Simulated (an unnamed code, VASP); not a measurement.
# SnTeSe in two plane-wave programs, part 2 of 2

Aim: how closely do two programs agree when they are given the same cell, functional and k mesh? The cell is taken from a series of runs on this material, whose earlier steps may have relaxed, scaled, displaced or heated it; both programs get it as it stands.

VASP 6.6.1 and the unnamed code.

So far: The starting structure; VASP: zone-centre phonons, PBE.

## Step 3: unnamed code: zone-centre phonons, PBE

Level of this step: the unnamed code beside VASP: Kohn-Sham DFT, plane waves, PBE (unnamed code).

The unnamed code runs on its PAW soft_1 files.

The same cell, functional, mesh and smearing now go to the unnamed code, which takes its cutoff from its data sets.

File input.yaml:

```yaml
crystal:
  lattice:
    - [3.9127600331, 0.0, 0.0]
    - [-1.9563800165, 3.4577036608, 0.0]
    - [0.0, 0.0, 30.0]
  atoms:
    - { symbol: Sn, position: [-0.0011795054, -0.0023590108, 0.3354476588] }
    - { symbol: Se, position: [0.3321353019, 0.6642706039, 0.3877995988] }
    - { symbol: Te, position: [0.6690442034, 0.3380884068, 0.2734194089] }
  periodic: [true, true, false]
kpoints:
  mp_grid: { grid: [12, 12, 1] }
hamiltonian:
  xc: pbe
  pseudopotentials: { kind: paw, paw: { folder: soft_1 } }
scf:
  occupations: { method: methfessel_paxton, width: 0.2 }
output:
  eigenvalues: true
phonons:
  method: dfpt
```

Command:

```bash
$ dft run input.yaml --threads 8 --pin off --max-ram 16384MiB --backend cpu --events-out ev --progress --plain --runs-dir out
```

Numbers of over 12 decimals in the logs are rounded to 6 here.

The program printed:

```text
zone centre: on kpoints.mp_grid the ground state, and the responses unless they are solved on pairs of k-points, stand on 43 of the mesh's 144 k-points, reduced under 2 symmetry operations, with k and −k counted as one. Each operation leaves every solved displacement unchanged or reverses it
Engine: dft, x86_64-unknown-linux-gnu
Pseudopotentials: kind: paw
Pseudopotential: Sn, paw, valence charge 14, recommended cutoff 420 eV (normal), soft_1/Sn.paw
Pseudopotential: Se, paw, valence charge 16, recommended cutoff 420 eV (normal), soft_1/Se.paw
Pseudopotential: Te, paw, valence charge 16, recommended cutoff 420 eV (normal), soft_1/Te.paw
Functional definition: PBE
  parameter kappa = 0.804
  parameter beta = 0.066725
  exchange = pbe_x(kappa = kappa, mu = beta*pi^2/3)
  correlation = pbe_c(beta = beta)
Crystal: 3 atoms, lattice volume = 405.875 Å³
Basis set: ecut = 420 eV, 8013 PW (Γ), exchange–correlation on 54×54×432 points (8 copies of the dense FFT grid, shifted against one another)
Bands: 28, of which v1, the nominal top of the filled ones, is band 23 counted from 1 (22 counted from 0)
Symmetry: 2 space group operations
k-points: 43 of 144 (time reversal used)
Non-local potential: Sn, projectors of the file, l = 0: 2, l = 1: 2, l = 2: 2, l = 3: 1
Non-local potential: Se, projectors of the file, l = 0: 2, l = 1: 2, l = 2: 3, l = 3: 1
Non-local potential: Te, projectors of the file, l = 0: 2, l = 1: 2, l = 2: 2, l = 3: 1
PAW form: soft (Blöchl's): semilocal exchange-correlation on the pseudo side does not see the compensation charge
PAW one-centre angular grid: Sn, 590 points (default); XC on 64 Gauss nodes
PAW one-centre angular grid: Se, 590 points (default); XC on 64 Gauss nodes
PAW one-centre angular grid: Te, 590 points (default); XC on 64 Gauss nodes
Initial density: superposition of atomic densities (neutral atoms: chi_scale 0, normalization atom)
Initial wavefunctions: pseudopotential atomic-orbital guess
Functional: x = pbe(κ = 0.804, μ = 0.219515), c = pbe(β = 0.066725)
iter 1 solved again at ethr=1.82e-3 eV; its pass at ethr=3.10e-3 eV (dr2=8.38e-1 eV) is discarded
SCF iter   1: F=—  HF=-18474.131141 eV  |F-HF|=—  |Δ(HF+E_count)|=         —  Δρ=1.10e-2  dr2=8.52e-1  ethr=1.82e-3  ⟨swp⟩=1.0  Hψ=9683  notcnv=0
preconditioner: auto → LDOS  [metal: Δε(μ)=0.047 eV  Ē_g=9.034 eV  σ=0.200 eV  W_gap=0.19  n_scr=48 (ndim 8)  ℏωp=7.4 eV  f_vac=0.752  D(μ)=1.11/eV (n_scr^D=6)  β→1.0]
SCF iter   2: F=—  HF=-18474.021355 eV  |F-HF|=—  |Δ(HF+E_count)|=   1.10e-1  S|Δr|=    0.00e0  Δρ=5.69e-3  dr2=5.14e-1  ethr=1.82e-3  ⟨swp⟩=3.9  Hψ=2979  notcnv=0  defer=9
SCF iter   3: F=—  HF=-18473.954236 eV  |F-HF|=—  |Δ(HF+E_count)|=   6.71e-2  S|Δr|=    0.00e0  Δρ=1.34e-3  dr2=2.38e-2  ethr=1.12e-3  ⟨swp⟩=2.9  Hψ=2398  notcnv=0  defer=9
SCF iter   4: F=—  HF=-18473.950389 eV  |F-HF|=—  |Δ(HF+E_count)|=   3.85e-3  S|Δr|=    0.00e0  Δρ=3.93e-4  dr2=1.73e-3  ethr=5.16e-5  ⟨swp⟩=3.6  Hψ=2635  notcnv=0  defer=9
SCF iter   5: F=—  HF=-18473.950195 eV  |F-HF|=—  |Δ(HF+E_count)|=   1.94e-4  S|Δr|=    0.00e0  Δρ=1.03e-4  dr2=7.69e-5  ethr=3.76e-6  ⟨swp⟩=3.2  Hψ=2019  notcnv=0  defer=9
SCF iter   6: F=—  HF=-18473.950222 eV  |F-HF|=—  |Δ(HF+E_count)|=   2.72e-5  S|Δr|=    0.00e0  Δρ=2.99e-5  dr2=5.34e-6  ethr=1.67e-7  ⟨swp⟩=2.9  Hψ=2421  notcnv=0  defer=9
SCF iter   7: F=—  HF=-18473.950227 eV  |F-HF|=—  |Δ(HF+E_count)|=   4.18e-6  S|Δr|=    0.00e0  Δρ=8.81e-6  dr2=3.46e-7  ethr=1.16e-8  ⟨swp⟩=4.0  Hψ=2706  notcnv=0  defer=9
SCF iter   8: F=—  HF=-18473.950271 eV  |F-HF|=—  |Δ(HF+E_count)|=   4.48e-5  S|Δr|=    0.00e0  Δρ=2.08e-6  dr2=2.16e-8  ethr=7.52e-10  ⟨swp⟩=3.2  Hψ=2050  notcnv=0  defer=9
SCF iter   9: F=—  HF=-18473.950271 eV  |F-HF|=—  |Δ(HF+E_count)|=   5.89e-8  S|Δr|=    0.00e0  Δρ=6.38e-7  dr2=1.16e-9  ethr=4.70e-11  ⟨swp⟩=2.9  Hψ=2411  notcnv=0  defer=9
SCF iter  10: F=—  HF=-18473.950271 eV  |F-HF|=—  |Δ(HF+E_count)|=   2.85e-8  S|Δr|=    0.00e0  Δρ=1.83e-7  dr2=1.05e-10  ethr=2.52e-12  ⟨swp⟩=3.1  Hψ=2517  notcnv=0  defer=9
SCF iter  11: F=—  HF=-18473.950272 eV  |F-HF|=—  |Δ(HF+E_count)|=   4.37e-9  S|Δr|=    0.00e0  Δρ=5.67e-8  dr2=1.38e-11  ethr=1.00e-12  ⟨swp⟩=17.1  Hψ=8834  notcnv=0
SCF iter  12: F=-18473.950272 eV  HF=-18473.950272 eV  |F-HF|=1.46e-11  |Δ(HF+E_count)|=  6.55e-10  S|Δr|=    0.00e0  Δρ=9.92e-9  dr2=4.01e-13  ethr=1.00e-12  ⟨swp⟩=8.5  Hψ=6417  notcnv=0
SCF 1 converged in 12 iterations: F = -18473.950272 eV  dr2 = 4.01e-13
  greatest PAW one-centre occupation: 1.000 electrons in one spin orbital (limit 2), on the Se atom at site 1 (counted from 0), in its partial waves of l = 2
DFPT response loops at Γ: preconditioner auto → none (partly filled bands, converged f_vac=0.756); β = 0.50; Broyden in place of MSR1
SCF converged after 12 iterations
Stability not checked: this state was not tested for a lower state beside it, because cold or Methfessel-Paxton smearing, or corrected tetrahedra, fill the levels in a way that the test cannot read (fill_not_monotonic; see scf.lower_state_search)
Free energy (F): -18473.950272 eV
Harris-Foulkes:  -18473.950272 eV  (|F-HF|=1.46e-11)
Internal energy: -18473.949462 eV  (E = F + TS)
E sigma→0 (E₀):  -18473.950069 eV
Entropy (-TS):   -0.000810 eV (-0.270 meV/atom)
Fermi energy:    -5.133359 eV
--- Per-component energies (eV) ---
  E_band       = -1373.723130
  E_kinetic    = 449.650038
  E_local      = -86881.771101  (includes V_loc(G=0)·N_el)
  E_nonlocal   = -143.369613
  E_hartree    = 43191.227024
  E_xc         = -331.925222
  E_vxc        = -270.596054  (∫ρ·V_xc dr)
  E_paw        = -11172.323850  (= ΣΔE_a)
  E_vpaw       = -910.090477  (= ΣTr[D̂ρ^β])
  E_aug_tail   = 0.000003  (compensation charges beyond the density's cutoff)
  E_ewald      = 36414.563258
  E_smearing   = -0.000810  (= −TS)
  E_closure    = 0.000000  (closes the sum)
  Σ components = -18473.950272   (vs F -18473.950272, Δ=0.00e0)
--- Band table (eV; the first three rows and the last of 43) ---
  k-point 0: bands = [... 19 lower, -6.3609, -6.2757, -5.1014, -4.9323, -4.4441, -2.3636, -1.5708 (-1.5708°), -1.4675, ... 1 higher]
  k-point 1: bands = [... 19 lower, -6.8369, -6.3991, -5.6333, -4.9845, -4.0562, -2.0029 (-2.0029°), -1.6449 (-1.6449°), -1.3189, ... 1 higher]
  k-point 2: bands = [... 19 lower, -6.9211, -6.6969, -6.4641, -5.1260, -3.7881, -2.0934, -0.9793 (-0.9793°), -0.9491, ... 1 higher]
  k-point 42: bands = [... 19 lower, -8.8407, -7.9716, -6.9197, -6.1917, -4.2836, -1.5724, -0.7791, -0.2175, ... 1 higher]
  ° read free of the cell's end (the report's vacuum.weakly_bound_levels)
--- Phonons (Γ-DFPT): 9 representative perturbations + reference, on 43 of 144 k-points (Σ response iterations 32) ---
  k mesh reduced under 2 symmetry operations, with k and −k counted as one. Each operation leaves every solved displacement unchanged or reverses it
  ASR residual: 1.221e-4 → 0.000e0 eV/Å²; symmetrization residual: 4.525e-5 eV/Å²
  ASR residual per site (eV/Å²): 1.22e-4 1.56e-5 2.19e-5
  Γ frequencies (cm⁻¹): 0.00 0.00 0.00 74.82 80.75 116.95 122.37 130.55 210.88
  non-analytic LO–TO correction: not included (Born effective charges unavailable; polar crystals: no LO–TO splitting at Γ)
```

It took 52 s on 8 threads of AMD EPYC 7B13 (Zen 3), shared host; peak memory 2.2 GiB.

## Step 4: Differences

Known differences besides the potentials themselves: the unnamed code cuts the interaction across the vacuum, VASP repeats the sheet with a dipole correction (LDIPOL); the data sets hold 46 valence electrons in the unnamed code (on its PAW soft_1 files) and 26 in VASP; the cutoff is 420 eV in the unnamed code and 500 eV in VASP. Total energies have different zeros and are not compared.

The two programs side by side:

| quantity | unnamed code | VASP | difference |
| --- | --- | --- | --- |
| frequency 1 of the sorted lists (cm⁻¹) | 0.0 | -43.2 | +43.2 |

That frequency is where the two lists differ most. Here are all the zone-centre modes by rising frequency (cm⁻¹; imaginary ones negative). Three are rigid translations and should lie at zero:

| program | modes |
| --- | --- |
| unnamed code | 0.0, 0.0, 0.0, 74.8, 80.8, 117.0, 122.4, 130.6, 210.9 |
| VASP | -43.2, -0.4, -0.1, 75.1, 80.9, 117.1, 122.9, 126.5, 206.1 |

Not compared: the zone-centre modes one by one (VASP has an acoustic mode far from zero). Where the cell holds vacuum, a pressure given here is an average over it and none of the material.

## Step 5: Summary of results

```json
{"difference in frequency 1 of the sorted lists (zone-centre phonons, PBE)": "43 cm⁻¹"}
```

The difference in frequency 1 of the sorted lists is 43 cm⁻¹ (zone-centre phonons, PBE). The data sets hold unlike numbers of valence electrons (46 in the unnamed code and 26 in VASP), so part of the differences may come from the potentials. What causes the difference of the zone-centre phonons, PBE pair stays open here. Such differences can come from data sets, numerical settings and the points named under the comparisons, not from the functional's error against experiment.

## A fault in the set-up: the dipole correction in a response run

The run discussed here is from an earlier part, so its input isn't shown above.

The input of VASP's phonon run of SnTeSe at PBE combines linear response (IBRION = 8) with the dipole correction (LDIPOL). VASP doesn't warn of that, but in this version the combination can spoil the modes that move atoms along the normal. The modes show it: a free slab can be moved in any direction at no cost, so three of them must be zero, yet only two lie within 10 cm⁻¹ of zero.

The rerun leaves the dipole correction out. Changes to INCAR:

```diff
-LDIPOL = .TRUE.
-IDIPOL = 3
-DIPOL = 0.5 0.5 0.332
-LVHAR = .TRUE.
-KPAR = 2
+KPAR = 16
```

KPAR shares the k points among the ranks. The runs side by side:

| run | LDIPOL |
| --- | --- |
| first run | on |
| rerun | off |
| finite displacements | on |

The modes in cm⁻¹, with imaginary ones negative and each column sorted, so that a row need not be the same vibration throughout:

| no. | first run | rerun | finite displacements | unnamed code, unchanged |
| --- | --- | --- | --- | --- |
| 1 | -43.2 | -0.4 | -0.3 | 0.0 |
| 2 | -0.4 | -0.1 | -0.1 | 0.0 |
| 3 | -0.1 | -0.1 | 0.0 | 0.0 |
| 4 | 75.1 | 75.1 | 75.0 | 74.8 |
| 5 | 80.9 | 80.9 | 80.9 | 80.8 |
| 6 | 117.1 | 117.1 | 117.2 | 117.0 |
| 7 | 122.9 | 122.9 | 122.8 | 122.4 |
| 8 | 126.5 | 130.9 | 131.0 | 130.6 |
| 9 | 206.1 | 211.3 | 211.4 | 210.9 |

Finite displacements (IBRION = 6) are an independent check, and do work with the dipole correction. Row by row, the rerun and that check differ by at most 0.2 cm⁻¹. The first run was on 2 MPI ranks of AMD EPYC 7R43 (Zen 3), shared host. The new runs used another build of VASP 6.6.1, on 16 MPI ranks of AMD EPYC (Zen 3) in a virtual machine, shared host.

Row by row, the first run and the rerun differ most at no. 1 (-43.2 against -0.4 cm⁻¹) and no. 9 (206.1 against 211.3 cm⁻¹). Row by row, the rerun and the unnamed code differ by at most 0.6 cm⁻¹. The new values replace the first ones. The other numbers above are still those of the first settings.

[Lines on the potential files, build, host, timing and source positions are cut from VASP's logs without a mark.]

[Logs are printed without paths, hosts, clocks, repeated set-up lines and the standing remarks that a program may print on its own settings, such as how far it seeks lower states.]

[Hosts, paths, dates, database ids (printed as entryN), source tags and the programs' standing remarks are cut or masked in the printed files.]

[VASP runs that did not converge can be left out without a line of their own.]
